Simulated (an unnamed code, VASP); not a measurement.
## AlIn2N3 in two plane-wave programs

Aim: how closely do two programs agree when they are given the same cell, functional and k mesh? The cell is taken from a series of runs on this material, whose earlier steps may have relaxed, scaled, displaced or heated it; both programs get it as it stands.

Main program and level: unnamed code; plane waves, with VASP 6.6.1 beside it; G0W0 gap at HSE06 form with 5 % exact exchange, screening 0.2078 1/A.

### 1. Set-up

Symmetry: Cmc2_1, No. 36, orthorhombic system. Conventional cell: a = 10.296 Å, b = 5.926 Å, c = 5.500 Å, α = 90.00°, β = 90.00°, γ = 90.00°. Nearest to Al lie 4 N at 1.90 to 1.92 Å. Nearest to In lie 4 N at 2.18 to 2.20 Å. N has 1 Al at 1.90 Å and 3 In at 2.18 to 2.20 Å nearest. Nearest to N lie 2 Al at 1.91 to 1.92 Å and 2 In at 2.19 Å. Farther neighbours and most contacts between anions are not listed.

As a file:

```xyz
12
Lattice="5.1481 -2.9629 0.0000 5.1481 2.9629 0.0000 0.0000 0.0000 5.5000" Properties=species:S:1:pos:R:3 pbc="T T T"
Al    5.1481    0.9408    5.4407
Al    5.1481   -0.9408    2.6907
In    6.8146   -1.9344    5.4292
In    3.4816   -1.9344    5.4292
In    3.4816    1.9344    2.6792
In    6.8146    1.9344    2.6792
N     6.7019   -1.8841    2.1210
N     3.5943   -1.8841    2.1210
N     3.5943    1.8841    4.8710
N     6.7019    1.8841    4.8710
N     5.1481    0.7784    1.8550
N     5.1481   -0.7784    4.6050
```

### 2. The unnamed code: G0W0 gap, HSE06 form with 5 % exact exchange, screening 0.2078 1/A

The unnamed code runs on its PAW soft_1 files.

Quasiparticle shifts depend on high empty states and on the cores, so they are the hardest test of two PAW sets.

Input file input.yaml:

```yaml
crystal:
  lattice:
    - [5.1481021059, -2.9628729689, 0.0]
    - [5.1481021059, 2.9628729689, 0.0]
    - [0.0, 0.0, 5.500038]
  atoms:
    - { symbol: Al, position: [0.341243, 0.658757, 0.989218] }
    - { symbol: Al, position: [0.658757, 0.341243, 0.489218] }
    - { symbol: In, position: [0.988295, 0.335413, 0.987121] }
    - { symbol: In, position: [0.664587, 0.011705, 0.987121] }
    - { symbol: In, position: [0.011705, 0.664587, 0.487121] }
    - { symbol: In, position: [0.335413, 0.988295, 0.487121] }
    - { symbol: "N", position: [0.968855, 0.332959, 0.385637] }
    - { symbol: "N", position: [0.667041, 0.031145, 0.385637] }
    - { symbol: "N", position: [0.031145, 0.667041, 0.885637] }
    - { symbol: "N", position: [0.332959, 0.968855, 0.885637] }
    - { symbol: "N", position: [0.368643, 0.631357, 0.337266] }
    - { symbol: "N", position: [0.631357, 0.368643, 0.837266] }
kpoints:
  mp_grid: { grid: [3, 3, 2] }
hamiltonian:
  xc:
    exchange: pbe
    correlation: pbe
    exx: { coeff: 0.05, omega: 0.2078 }
  pseudopotentials: { kind: paw, paw: { folder: soft_1 } }
scf:
  occupations: { method: fixed }
gw:
  n_empty_bands: 699
  ecut_chi: 150.0
  qp_bands: [v4, c4]
  qp_kpoints: band_edges
  screening: { model: contour_deformation }
```

The run is started by

```sh
> dft run input.yaml --threads 2 --pin off --max-ram 92160MiB --backend cuda --events-out ev --progress --plain --runs-dir out --devices 1 --max-vram 13GiB
```

Numbers of over 12 decimals in the logs are rounded to 6 here.

The program printed:

```text
GPUs: using 1 of 1 available (devices: 1).
Engine: dft, x86_64-unknown-linux-gnu
Pseudopotentials: kind: paw
Pseudopotential: Al, paw, valence charge 3, recommended cutoff 420 eV (normal), soft_1/Al.paw
Pseudopotential: In, paw, valence charge 13, recommended cutoff 420 eV (normal), soft_1/In.paw
Pseudopotential: N, paw, valence charge 5, recommended cutoff 420 eV (normal), soft_1/N.paw
Functional definition: unnamed
  parameter a_1 = 0.05
  parameter omega_1 = 0.2078/angstrom
  exchange = pbe_x + (-a_1)*pbe_x_sr(omega_1) + a_1*exact_x_sr(omega_1)
  correlation = pbe_c
davidson cushion auto → on  (no smearing: the cushion is to keep the highest requested band from converging to the state above it; pin scf.eigensolver.cushion to override)
device memory: the entry about to start is reckoned to put 2.1 GiB on a device that reports 56.9 GiB free (of which the cap on the GPU budget leaves the run 13.0 GiB)
GPU FFT provider: cuFFT
GPU libraries: cuBLAS 13.8.2, cuFFT 12.4.0, cuSOLVER 12.3.4
Crystal: 12 atoms, lattice volume = 167.786 Å³
Basis set: ecut = 420 eV, 3247 PW (Γ)
Bands: 56, of which v1, the nominal top of the filled ones, is band 44 counted from 1 (43 counted from 0)
Symmetry: 4 space group operations
Space group: Cmc21 (ITA 36), of the structure as read, at distance tolerance 5.5e-5 Å
k-points: 8 of 18
Non-local potential: Al, projectors of the file, l = 0: 2, l = 1: 2, l = 2: 1
Non-local potential: In, projectors of the file, l = 0: 2, l = 1: 2, l = 2: 2, l = 3: 1
Non-local potential: N, projectors of the file, l = 0: 2, l = 1: 2, l = 2: 1
PAW form: soft (Blöchl's): semilocal exchange-correlation on the pseudo side does not see the compensation charge
PAW frozen core: Al, regenerated for the run's functional, and the local potential with it (the file was generated under x = pbe(κ = 0.804, μ = 0.219515), c = pbe(β = 0.066725))
PAW frozen core: In, regenerated for the run's functional, and the local potential with it (the file was generated under x = pbe(κ = 0.804, μ = 0.219515), c = pbe(β = 0.066725))
PAW frozen core: N, regenerated for the run's functional, and the local potential with it (the file was generated under x = pbe(κ = 0.804, μ = 0.219515), c = pbe(β = 0.066725))
PAW one-centre angular grid: Al, 110 points (default); XC on 64 Gauss nodes
PAW one-centre angular grid: In, 590 points (default); XC on 64 Gauss nodes
PAW one-centre angular grid: N, 110 points (default); XC on 64 Gauss nodes
Initial density: superposition of atomic densities (chi_scale 0.1, normalization cell, long waves kept (reshape's long-wave potential 0.07 eV rms))
Initial wavefunctions: pseudopotential atomic-orbital guess
GPU buffer pool allocated for 64000 grid points (all kernels)
GPU transforms: local potential and band sums: pruned to the plane-wave sphere, on 40×40×40
Functional: x = pbe(κ = 0.804, μ = 0.219515), c = pbe(β = 0.066725), warm-up for x = pbe(κ = 0.804, μ = 0.219515) + 0.05 (exact − pbe) at short range (hse, ω = 0.2078 Å⁻¹), c = pbe(β = 0.066725)
SCF iter   1: F=—  HF=-25779.280816 eV  |F-HF|=—  |Δ(HF+E_count)|=         —  Δρ=8.78e-2  dr2=1.65e1  ethr=1.00e-1  ⟨swp⟩=4.6  Hψ=1490  notcnv=0
preconditioner: auto → none  [insulator: Δε(μ)=1.771 eV  Ē_g=14.857 eV  n_scr=46 (ndim 8)  ℏωp=26.9 eV  f_vac=0.000]
SCF iter   2: F=—  HF=-25776.380830 eV  |F-HF|=—  |Δ(HF+E_count)|=    2.90e0  Δρ=6.39e-2  dr2=5.29e0  ethr=1.88e-2  ⟨swp⟩=3.6  Hψ=1224  notcnv=0  defer=1
iter 3 solved again at ethr=3.81e-4 eV; its pass at ethr=6.01e-3 eV (dr2=3.35e-1 eV) is discarded
SCF iter   3: F=—  HF=-25775.097695 eV  |F-HF|=—  |Δ(HF+E_count)|=    1.28e0  Δρ=1.80e-2  dr2=3.40e-1  ethr=3.81e-4  ⟨swp⟩=3.4  Hψ=2177  notcnv=0  defer=1
SCF iter   4: F=—  HF=-25775.076844 eV  |F-HF|=—  |Δ(HF+E_count)|=   2.09e-2  Δρ=5.93e-3  dr2=9.59e-2  ethr=3.81e-4  ⟨swp⟩=3.1  Hψ=1051  notcnv=0
SCF iter   5: F=—  HF=-25775.060686 eV  |F-HF|=—  |Δ(HF+E_count)|=   1.62e-2  Δρ=2.99e-3  dr2=2.02e-2  ethr=1.09e-4  ⟨swp⟩=3.1  Hψ=1119  notcnv=0
SCF iter   6: F=—  HF=-25775.056922 eV  |F-HF|=—  |Δ(HF+E_count)|=   3.76e-3  Δρ=6.89e-4  dr2=6.56e-4  ethr=2.29e-5  ⟨swp⟩=3.0  Hψ=1021  notcnv=0
SCF iter   7: F=-25775.056999 eV  HF=-25775.057000 eV  |F-HF|=1.28e-6  |Δ(HF+E_count)|=   7.80e-5  Δρ=2.38e-4  dr2=4.64e-5  ethr=7.45e-7  ⟨swp⟩=4.4  Hψ=1422  notcnv=0
SCF 1 stopped early in 7 iterations: F = -25775.056999 eV  dr2 = 4.64e-5
  greatest PAW one-centre occupation: 0.984 electrons in one spin orbital (limit 2), on the In atom at site 3 (counted from 0), in its partial waves of l = 2
device memory: the entry about to start is reckoned to put 2.8 GiB on a device that reports 56.3 GiB free (of which the cap on the GPU budget leaves the run 13.0 GiB)
GPU FFT provider: cuFFT
GPU libraries: cuBLAS 13.8.2, cuFFT 12.4.0, cuSOLVER 12.3.4
Initial density: handed on by an earlier stage of this run
[...]
Free energy (F): -25778.200763 eV
Frozen-core exchange: fock
Harris-Foulkes:  -25778.200763 eV  (|F-HF|=4.95e-10)
Internal energy: -25778.200763 eV  (E = F + TS)
E sigma→0 (E₀):  -25778.200763 eV
Fermi energy:    8.477256 eV
--- Per-component energies (eV) ---
  E_band       = -28.164071
  E_kinetic    = 1694.157117
  E_local      = -5478.406317  (includes V_loc(G=0)·N_el)
  E_nonlocal   = 1540.930187
  E_hartree    = 2180.450870
  E_xc         = -960.694182
  E_vxc        = -829.528281  (∫ρ·V_xc dr)
  E_exx        = -43.545812  (= α·E_x^exact, valence–valence)
  E_paw        = -18553.648158  (= ΣΔE_a)
  E_vpaw       = -1229.132372  (= ΣTr[D̂ρ^β])
  E_aug_tail   = 0.005413  (compensation charges beyond the density's cutoff)
  E_ewald      = -6157.821293
  E_core_change = 0.371411  (= ΣΔE_core)
  E_smearing   = -0.000000  (= −TS)
  E_closure    = 0.000000  (closes the sum)
  Σ components = -25778.200763   (vs F -25778.200763, Δ=3.64e-12)
--- Band table (eV; the first three rows and the last of 8) ---
  k-point 0: bands = [... 40 lower, 7.8824, 8.4279, 8.4657, 8.4773, 9.5505, 12.1446, 13.6789, 14.0281, ... 2 higher]
  k-point 1: bands = [... 40 lower, 8.1511, 8.1511, 8.2478, 8.2478, 11.8489, 11.8489, 14.5943, 14.5943, ... 2 higher]
  k-point 2: bands = [... 40 lower, 7.3555, 7.7232, 8.1416, 8.1689, 11.3023, 13.1196, 13.2874, 13.9197, ... 2 higher]
  k-point 7: bands = [... 40 lower, 7.4612, 7.4612, 7.7717, 7.7717, 12.7072, 12.7072, 12.8765, 12.8765, ... 2 higher]
  guard bands above this table: 6 of the run's 56 bands. The solve was not asked for them (output.publish_guard_bands: true or output.eigenvalues: true publishes all)
--- G₀W₀: contour deformation, 7 samples at zero and on the imaginary axis and 1 off it, 18 q-points, 699 empty bands' worth ---
  eigenvalues of the whole cell's RPA ε∞ on this k-mesh (on a slab, of 1 + 4πα/V) = 10.5319, 10.6609, 10.8126; static W/v taken at q = 0 is 0.094011
  bands read: the sum over 743 bands ends inside a degenerate multiplet in 4 slots, whose members it reads at an even weight; the widest, k=1: bands 743 to 744 (counted from 1) at 1/2 each
  gw.qp_kpoints: band_edges: 7 of 8 stored k-points solved, in 1 pass; an edge of the gap read off the rows below is read off those points alone
    valence top: of the k-points left out ik 5 came nearest to being solved in a further pass, in band 44 (counted from 1, as in the quasiparticle table): it holds the edge there only if its correction is more favourable than any solved in that band by at least 0.576 eV; those differ by 0.068 eV
    conduction bottom: of the k-points left out ik 5 came nearest to being solved in a further pass, in band 46 (counted from 1, as in the quasiparticle table): it holds the edge there only if its correction is more favourable than any solved in that band by at least 3.134 eV; those differ by 0.199 eV
    ik  band        ε_KS         Σx   Σc(E_QP)       V_xc       Z   E_QP_lin       E_QP  E_QP is
     0    41      7.8824   -21.3503     3.0059   -17.9502  0.7146     7.4790     7.4881  root
     0    42      8.4279   -21.7469     3.0496   -18.3401  0.7142     8.0636     8.0709  root
     0    43      8.4657   -21.7272     2.8720   -18.5174  0.7165     8.1216     8.1279  root
     0    44      8.4773   -21.9291     2.8917   -18.7049  0.7162     8.1387     8.1448  root
     0    45      9.5505   -11.0462    -3.3502   -14.6191  0.7534     9.7756     9.7733  root
     0    46     12.1446    -9.7463    -4.3748   -14.4210  0.7595    12.4493    12.4444  root
     0    47     13.6789    -7.1793    -4.3527   -11.6584  0.7623    13.8061    13.8053  root
     0    48     14.0281    -6.5743    -4.3400   -10.9605  0.7673    14.0743    14.0742  root
     1    41      8.1511   -21.5840     2.9714   -18.2405  0.7153     7.7711     7.7790  root
     1    42      8.1511   -21.5840     2.9714   -18.2405  0.7153     7.7711     7.7790  root
     1    43      8.2478   -21.5500     2.9077   -18.2871  0.7151     7.8855     7.8927  root
     1    44      8.2478   -21.5500     2.9077   -18.2871  0.7151     7.8855     7.8927  root
     1    45     11.8489   -10.9305    -3.9801   -15.2435  0.7455    12.1878    12.1818  root
     1    46     11.8489   -10.9305    -3.9801   -15.2435  0.7455    12.1878    12.1818  root
     1    47     14.5943    -9.5431    -4.9837   -14.8928  0.7407    14.9686    14.9601  root
     1    48     14.5943    -9.5431    -4.9837   -14.8928  0.7407    14.9686    14.9601  root
     2    41      7.3555   -20.8075     3.1096   -17.2768  0.7098     6.9234     6.9345  root
     2    42      7.7232   -20.8894     2.9522   -17.5372  0.7135     7.3136     7.3233  root
     2    43      8.1416   -21.5364     2.9834   -18.1867  0.7147     7.7676     7.7753  root
     2    44      8.1689   -21.5024     3.0778   -18.0476  0.7134     7.7837     7.7920  root
     2    45     11.3023   -11.7908    -3.5505   -15.6525  0.7406    11.6186    11.6135  root
     2    46     13.1196   -10.7639    -4.4820   -15.6574  0.7361    13.5415    13.5311  root
     2    47     13.2874   -10.6993    -4.5926   -15.7067  0.7391    13.7127    13.7021  root
     2    48     13.9197    -9.3926    -4.6210   -14.3317  0.7501    14.2434    14.2376  root
[...]
7    41      7.4612   -20.9735     3.1552   -17.3944  0.7098     7.0261     7.0374  root
     7    42      7.4612   -20.9735     3.1552   -17.3944  0.7098     7.0261     7.0374  root
     7    43      7.7717   -20.9616     2.9490   -17.6124  0.7140     7.3619     7.3715  root
     7    44      7.7717   -20.9616     2.9490   -17.6124  0.7140     7.3619     7.3715  root
     7    45     12.7072    -8.8580    -4.2134   -13.2837  0.7564    12.9218    12.9195  root
     7    46     12.7072    -8.8580    -4.2134   -13.2837  0.7564    12.9218    12.9195  root
     7    47     12.8765    -9.5538    -4.3711   -14.2233  0.7485    13.1798    13.1750  root
     7    48     12.8765    -9.5538    -4.3711   -14.2233  0.7485    13.1798    13.1750  root
```

Run time: 2.1 min. Hardware: 1 × NVIDIA H100 80GB HBM3 (shared by up to 6 runs) with 2 threads of AMD EPYC 7R13 (Zen 3), shared host; peak memory 2.4 GiB.

### Correction: the share of exact exchange, and the frequency grid

The input and log of the run discussed here aren't shown above.

The two programs did not start from the same functional. The comparison was meant to have 5 % exact exchange, as the headings say and as the unnamed code was given, but the INCAR of VASP's G0W0 run has AEXX = 0.25. That is a valid input, so VASP had no reason to object, and the first comparison says nothing about the programs. The ground state, the empty bands and the GW step all have to be run again with the right share.

The frequency grid is coarse too. NOMEGA = 64 has to cover frequencies up to 181 eV, and near 10 eV its points are 0.40 eV apart. Unless CSHIFT is set, fewer frequencies also mean a wider broadening of the response, and a wide broadening shifts the quasiparticle levels.

The rerun takes more frequencies, sets the end of the grid's dense part (OMEGAMAX), and fixes CSHIFT so that grid and broadening can be tested one at a time. After a fresh ground state and empty bands, the GW step runs with these changes:

```diff
-AEXX = 0.25
+AEXX = 0.05
-HFSCREEN = 0.2
+HFSCREEN = 0.2078
-NOMEGA = 64
+NOMEGA = 384
+MAXMEM = 1400
+OMEGAMAX = 30
+CSHIFT = 0.2
```

MAXMEM only caps each rank's memory. Started by `mpirun -np 31 vasp_std`, it gives these band edges in OUTCAR:

```text
 k-point   1 :       0.0000    0.0000    0.0000
  band No.  KS-energies  QP-energies   sigma(KS)   V_xc(KS)     V^pw_x(r,r')   Z            occupation Imag(sigma)
    ...
     44       4.3776       4.0855     -17.3016     -16.8946     -20.0956       0.7177       2.0000       0.0112
     45       5.4492       5.7079     -12.2876     -12.6329      -9.0598       0.7491       0.0000      -0.0718
```

All runs of the test:

| run | NOMEGA | OMEGAMAX (eV) | CSHIFT (eV) | spacing near 10 eV (eV) | gap (eV) |
| --- | --- | --- | --- | --- | --- |
| first run | 64 | default | default | 0.40 | 2.155 |
| with AEXX mended | 64 | default | default | 0.37 | 1.638 |
| test | 192 | 30 | 0.4 | 0.29 | 1.670 |
| test | 192 | 30 | 0.2 | 0.29 | 1.620 |
| rerun | 384 | 30 | 0.2 | 0.15 | 1.622 |
| test | 384 | 30 | 0.1 | 0.15 | 1.612 |

Doubling the grid from 192 to 384 points moves the gap by 2 meV. Halving the broadening from 0.4 to 0.2 eV moves it by 50 meV, and halving it again by 10 meV. The rerun is thus converged in the frequency integration to about 0.03 eV. The first run was on 8 MPI ranks of AMD EPYC 9R14 (Zen 4), shared host. The new runs used another build of VASP 6.6.1, on 31 MPI ranks of AMD EPYC (Zen 4) in a virtual machine, shared host.

The quasiparticle gap on this mesh is 1.62 eV, not 2.15 eV: the first set-up put it 0.53 eV (33 %) too high. The reruns keep the bands, response cutoff and k mesh of the first, so they say nothing about convergence in those.

(Part 1 of 2 ends here.)

[Lines on the potential files, build, host, timing and source positions are cut from VASP's logs without a mark.]

[Logs are printed without paths, hosts, clocks, repeated set-up lines and the standing remarks that a program may print on its own settings, such as how far it seeks lower states.]

[Hosts, paths, dates, database ids (printed as entryN), source tags and the programs' standing remarks are cut or masked in the printed files.]
